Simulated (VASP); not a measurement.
# KEu3 (Fm-3m) in VASP: further runs

Runs on KEu3. Level: PBE. Tasks: single point.

Program: VASP 6.6.1. These are calculated values, not measurements. Logs are shortened: lines on timing, memory, paths and dates and some standing lists are left out, and cuts for length are marked.

## (1) The cell of the first run

The structure is cubic, space group Fm-3m (No. 225). The conventional cell has a = 9.453 Å, b = 9.453 Å, c = 9.453 Å, α = 90.00°, β = 90.00°, γ = 90.00°. Eu (site symmetry m-3m) has 8 Eu at 4.09 Å and 6 K at 4.73 Å within 5.4 Å. Within 5.4 Å of Eu (site symmetry -43m) lie 10 Eu at 4.09 to 4.73 Å and 4 K at 4.09 Å. Within 5.4 Å of K (site symmetry m-3m) lie 14 Eu at 4.09 to 4.73 Å.

## (2) Single point, PBE, collinear spin, ferromagnetic start

INCAR reads:

```
PREC = Accurate ; ENCUT = 520
EDIFF = 1E-6 ; ISMEAR = -1
SIGMA = 0.05 ; LREAL = False
LASPH = True ; NELM = 150
ALGO = Normal ; ISIF = 2
LWAVE = False ; LCHARG = False
ISPIN = 2 ; MAGMOM = 7 7 7 0
LORBIT = 11 ; LMAXMIX = 6
GGA = PE ; NBANDS = 42
```

KPOINTS reads:

```
Automatic mesh
0
Gamma
  5 5 5
```

POSCAR reads:

```
KEu3
1.0
    0.0000000000      4.7266530534      4.7266530534
    4.7266530534      0.0000000000      4.7266530534
    4.7266530534      4.7266530534      0.0000000000
Eu K
3 1
Direct
    0.5000000000      0.5000000000      0.5000000000
    0.7500000000      0.7500000000      0.7500000000
    0.2500000000      0.2500000000      0.2500000000
    0.0000000000      0.0000000000      0.0000000000
```

Potentials or basis: VASP PAW PBE potentials, release 64 (Eu, K_sv).

Launch:

```sh
$ cat potpaw_PBE.64/Eu/POTCAR potpaw_PBE.64/K_sv/POTCAR > POTCAR
$ mpirun -np 1 vasp_std > vasp.out
```

OUTCAR:

```text
PREC = Accurate
   ENCUT = 520
   EDIFF = 1E-6
   ISMEAR = -1
   LREAL = False
   LASPH = True
   NELM = 150
   ISIF = 2
   ISPIN = 2
   LORBIT = 11
   GGA = PE

 ion  position               nearest neighbor table
   1  0.500  0.500  0.500-
   2  0.750  0.750  0.750-
   3  0.250  0.250  0.250-
   4  0.000  0.000  0.000-

  LATTYP: Found a face centered cubic cell.
 ALAT       =     9.4533061068

  Lattice vectors:

 A1 = (   0.0000000000,   4.7266530534,   4.7266530534)
 A2 = (   4.7266530534,   0.0000000000,   4.7266530534)
 A3 = (   4.7266530534,   4.7266530534,   0.0000000000)

Analysis of symmetry for initial positions (statically):
=====================================================================
 Subroutine PRICEL returns:
 Original cell was already a primitive cell.

 Routine SETGRP: Setting up the symmetry group for a
 face centered cubic supercell.

 Subroutine GETGRP returns: Found 48 space group operations
 (whereof 48 operations were pure point group operations)
 out of a pool of 48 trial point group operations.

The static configuration has the point symmetry O_h .

Analysis of symmetry for dynamics (positions and initial velocities):
=====================================================================
 Subroutine PRICEL returns:
 Original cell was already a primitive cell.

 Routine SETGRP: Setting up the symmetry group for a
 face centered cubic supercell.

 Subroutine GETGRP returns: Found 48 space group operations
 (whereof 48 operations were pure point group operations)
 out of a pool of 48 trial point group operations.

The dynamic configuration has the point symmetry O_h .

Analysis of structural, dynamic, and magnetic symmetry:
=====================================================================
 Subroutine PRICEL returns:
 Original cell was already a primitive cell.

 Routine SETGRP: Setting up the symmetry group for a
 face centered cubic supercell.

 Subroutine GETGRP returns: Found 48 space group operations
 (whereof 48 operations were pure point group operations)
 out of a pool of 48 trial point group operations.

The overall configuration has the point symmetry O_h .

 Subroutine INISYM returns: Found 48 space group operations
 (whereof 48 operations are pure point group operations),
 and found     1 'primitive' translations
[... 108 lines left out ...]
   LORBIT       =     11    0 simple, 1 ext, 2 COOP (PROOUT), +10 PAW based schemes
   GGA     = PE    functional components
   LHFCALC =     F    Hartree Fock is set to
   AEXX    =    0.0000 exact exchange contribution
   IVDW    =     0    specifies the selected vdW correction
   LEPSILON=     F    determine dielectric tensor
   LRPA    =     F    only Hartree local field effects (RPA)
 spin polarized calculation
  energy-cutoff  :      520.00
  volume of cell :      211.20
 maximum number of plane-waves:      5769
 NGX is ok and might be reduce to    50
   NGX = 25   NGY = 25   NGZ = 25

 number of electron      60.0000012 magnetization      22.3592394

 Free energy of the ion-electron system (eV)
  ---------------------------------------------------
  ext. energy  EPLUGINS =         0.00000000
  ---------------------------------------------------
  free energy    TOTEN  =       -34.49217233 eV

  energy without entropy =      -34.45445310  energy(sigma->0) =      -34.47331271

 E-fermi :   1.1075     XC(G=0):  -7.6080

 val. band max:        1.0646529927   @ k =  -0.2000   0.2000   0.0000
 cond. band min:       1.1539873200   @ k =   0.4000   0.2000   0.0000
 fundamental gap:      0.0893343273
 Fermi energy:         1.1075291365

 spin component 1

 k-point     1 :       0.0000    0.0000    0.0000
  band No.  band energies     occupation
      1     -40.8018      1.00000
      2     -40.7991      1.00000
      3     -40.7200      1.00000
      4     -30.0120      1.00000
      5     -19.6269      1.00000
      6     -19.6269      1.00000
[... 439 lines left out ...]
     41       0.7238      0.99954
     42       1.4079      0.00246
 Fermi energy:         1.1075291365

 spin component 2

 k-point     1 :       0.0000    0.0000    0.0000
  band No.  band energies     occupation
      1     -37.6240      1.00000
      2     -37.6199      1.00000
      3     -37.5419      1.00000
      4     -29.9956      1.00000
      5     -17.3117      1.00000
      6     -17.3117      1.00000
[... 439 lines left out ...]
     41       5.4917      0.00000
     42       5.5035      0.00000

------------------------ aborting loop because EDIFF is reached ----------------------------------------

  FORCE on cell =-STRESS in cart. coord.  units (eV):
  Direction    XX          YY          ZZ          XY          YZ          ZX
  --------------------------------------------------------------------------------------
  -------------------------------------------------------------------------------------
  Total       -1.0846907     -1.0846907     -1.0846907     -0.0000000     -0.0000000     -0.0000000
  in kB       -8.2285881     -8.2285881     -8.2285881     -0.0000000     -0.0000000     -0.0000000
  external PRESSURE =      -8.2285881 kB  Pullay stress =       0.0000000 kB

 VOLUME and BASIS-vectors are now :
 -----------------------------------------------------------------------------
  energy-cutoff  :      520.00
  volume of cell :      211.20
      direct lattice vectors                 reciprocal lattice vectors
     0.000000000  4.726653053  4.726653053    -0.105783097  0.105783097  0.105783097
     4.726653053  0.000000000  4.726653053     0.105783097 -0.105783097  0.105783097
     4.726653053  4.726653053  0.000000000     0.105783097  0.105783097 -0.105783097

 POSITION                                       TOTAL-FORCE (eV/Angst)
 -----------------------------------------------------------------------------------
      4.72665      4.72665      4.72665        -0.000000      0.000000     -0.000000
      7.08998      7.08998      7.08998        -0.000000     -0.000000     -0.000000
      2.36333      2.36333      2.36333         0.000000      0.000000      0.000000
      0.00000      0.00000      0.00000        -0.000000      0.000000     -0.000000
 -----------------------------------------------------------------------------------
    total drift:                               -0.000000     -0.000000     -0.000000

  FREE ENERGIE OF THE ION-ELECTRON SYSTEM (eV)
  ---------------------------------------------------
  free  energy   TOTEN  =       -34.4921723268 eV

  energy  without entropy=      -34.4544531022  energy(sigma->0) =      -34.47331271

 total charge

# of ion       s       p       d       f       tot
--------------------------------------------------
    1        2.083   5.718   0.219   6.716  14.736
    2        2.081   5.725   0.188   6.737  14.731
    3        2.081   5.725   0.188   6.737  14.731
    4        1.988   5.554   0.023   0.000   7.564
--------------------------------------------------
tot          8.232  22.722   0.617  20.191  51.762

 magnetization (x)

# of ion       s       p       d       f       tot
--------------------------------------------------
    1        0.001  -0.105   0.133   6.715   6.744
    2       -0.001  -0.104   0.111   6.737   6.742
    3       -0.001  -0.104   0.111   6.737   6.742
    4        0.000   0.008   0.006   0.000   0.015
--------------------------------------------------
tot         -0.002  -0.305   0.361  20.188  20.242
```

OSZICAR:

```text
N       E                     dE             d eps       ncg     rms          rms(c)
DAV:   1     0.712487844867E+03    0.71249E+03   -0.19978E+04  2060   0.540E+03
DAV:   2     0.243173954256E+03   -0.46931E+03   -0.40612E+03  2520   0.636E+02
DAV:   3     0.174762290718E+02   -0.22570E+03   -0.22058E+03  2426   0.352E+02
[... lines left out ...]
DAV:  77    -0.344921664299E+02   -0.15414E-05   -0.15216E-05  1164   0.664E-03    0.135E-02
DAV:  78    -0.344921678172E+02   -0.13873E-05   -0.13856E-05  1164   0.829E-03    0.126E-02
DAV:  79    -0.344921690866E+02   -0.12694E-05   -0.12648E-05  1164   0.597E-03    0.121E-02
DAV:  80    -0.344921702710E+02   -0.11844E-05   -0.11511E-05  1164   0.795E-03    0.109E-02
DAV:  81    -0.344921713734E+02   -0.11024E-05   -0.10610E-05  1188   0.652E-03    0.934E-03
DAV:  82    -0.344921723268E+02   -0.95334E-06   -0.96008E-06  1164   0.860E-03
   1 F= -.34492172E+02 E0= -.34473313E+02  d E =-.377192E-01  mag=    22.3591
```

It took 19 min on 1 thread of Intel Xeon Platinum 8488C (Sapphire Rapids), shared host; peak memory 0.53 GiB.

What came out:

| Item | Value |
| --- | --- |
| Free energy | -34.4922 eV |
| Pressure | -0.8 GPa |
| Net moment | 22.36 μB per cell |
| Site moments | Eu +6.74; K +0.01 μB |
| Valence electrons inside the program's atomic spheres | Eu 14.74, 14.73 (equal values listed once); K 7.56 |

Caveat: the highest band isn't always empty, so the run may have too few bands; spin-orbit coupling is left out, which moves the levels of the heavy elements; semilocal functionals describe open f shells poorly, which spoils levels, moments and volumes. The state reached can hang on the start; a lower one may exist.

## (3) Single point, PBE, collinear spin, ferromagnetic start

This run uses another cell than the first one, of 53.82 Å³/atom.

INCAR reads:

```
PREC = Accurate
ENCUT = 520
EDIFF = 1E-6
ISMEAR = -1
SIGMA = 0.05
LREAL = F
LASPH = T
NELM = 150
ALGO = Normal
ISIF = 2
LWAVE = F
LCHARG = F
ISPIN = 2
MAGMOM = 7 7 7 0
LORBIT = 11
LMAXMIX = 6
GGA = PE
NBANDS = 42
```

KPOINTS is that of step 2.

POSCAR reads:

```
KEu3
1.0
    0.0000000000      4.7567599355      4.7567599355
    4.7567599355      0.0000000000      4.7567599355
    4.7567599355      4.7567599355      0.0000000000
Eu K
3 1
Direct
    0.5000000000      0.5000000000      0.5000000000
    0.7500000000      0.7500000000      0.7500000000
    0.2500000000      0.2500000000      0.2500000000
    0.0000000000      0.0000000000      0.0000000000
```

Potentials or basis: VASP PAW PBE potentials, release 64 (Eu, K_sv).

Launch:

```sh
$ cat potpaw_PBE.64/Eu/POTCAR potpaw_PBE.64/K_sv/POTCAR > POTCAR
$ mpirun -np 1 vasp_std > vasp.out
```

Run time: 12 min. Hardware: 1 thread of Intel Xeon Platinum 8488C (Sapphire Rapids), shared host; peak memory 0.53 GiB.

Results (log left out):

| Quantity | Value |
| --- | --- |
| Free energy | -34.4715 eV |
| Pressure | -1.0 GPa |
| Net moment | 22.32 μB per cell |
| Site moments | Eu +6.74; K +0.01 μB |
| Valence electrons inside the program's atomic spheres | Eu 14.73; K 7.56 |

Levels at points of the mesh, in eV from the Fermi level:
Spin up:
```csv
k point,band 39,band 40,band 41,band 42
"(0.00, 0.00, 0.00)",-0.37,-0.37,0.13,0.13
```
Spin down:
```tsv
k point	band 14	band 15	band 16	band 17	band 18	band 19	band 20	band 21	band 22	band 23
(0.00, 0.00, 0.00)	-14.64	-14.64	-14.64	-3.10	0.36	0.36	0.79	0.79	0.79	1.08
```

Caveat: the highest band isn't always empty, so the run may have too few bands; spin-orbit coupling is left out, which moves the levels of the heavy elements; semilocal functionals describe open f shells poorly, which spoils levels, moments and volumes.

Refining the calculation:

The output of the VASP runs behind these results holds a warning:

```
Your highest band is occupied at some k-points! Unless you are
performing a calculation for an insulator or semiconductor, without
unoccupied bands, you have included TOO FEW BANDS!! Please increase
the parameter NBANDS in file INCAR to ensure that the highest band
is unoccupied at all k-points. It is always recommended to include
a few unoccupied bands to accelerate the convergence of
molecular-dynamics runs (even for insulators or semiconductors),
since the presence of unoccupied bands improves wavefunction
prediction and helps to suppress 'band-crossings'.
```

With so few bands the highest one wasn't always empty. A run without an empty band can't tell whether further states should be occupied, and if they should, its results are off.

Each run in the table below was done again with the change shown and all else as before. The warning no longer appears.

| run | change | quantity | first run | second run |
| --- | --- | --- | --- | --- |
| KEu3, PBE, 5×5×5 mesh, input cell of 52.80 Å³ per atom | NBANDS 42 → 59 | size of the cell's net moment (μB) | 22.36 | 22.37 |
| KEu3, PBE, 5×5×5 mesh, input cell of 53.82 Å³ per atom | NBANDS 42 → 59 | size of the cell's net moment (μB) | 22.32 | 22.33 |

The values in the table hardly move, which could only be known by checking.

All runs used VASP 6.6.1, the later ones in a build with local bug fixes. The second runs took 7.5 min to 12 min each on one core of an Intel Xeon, on a shared host.
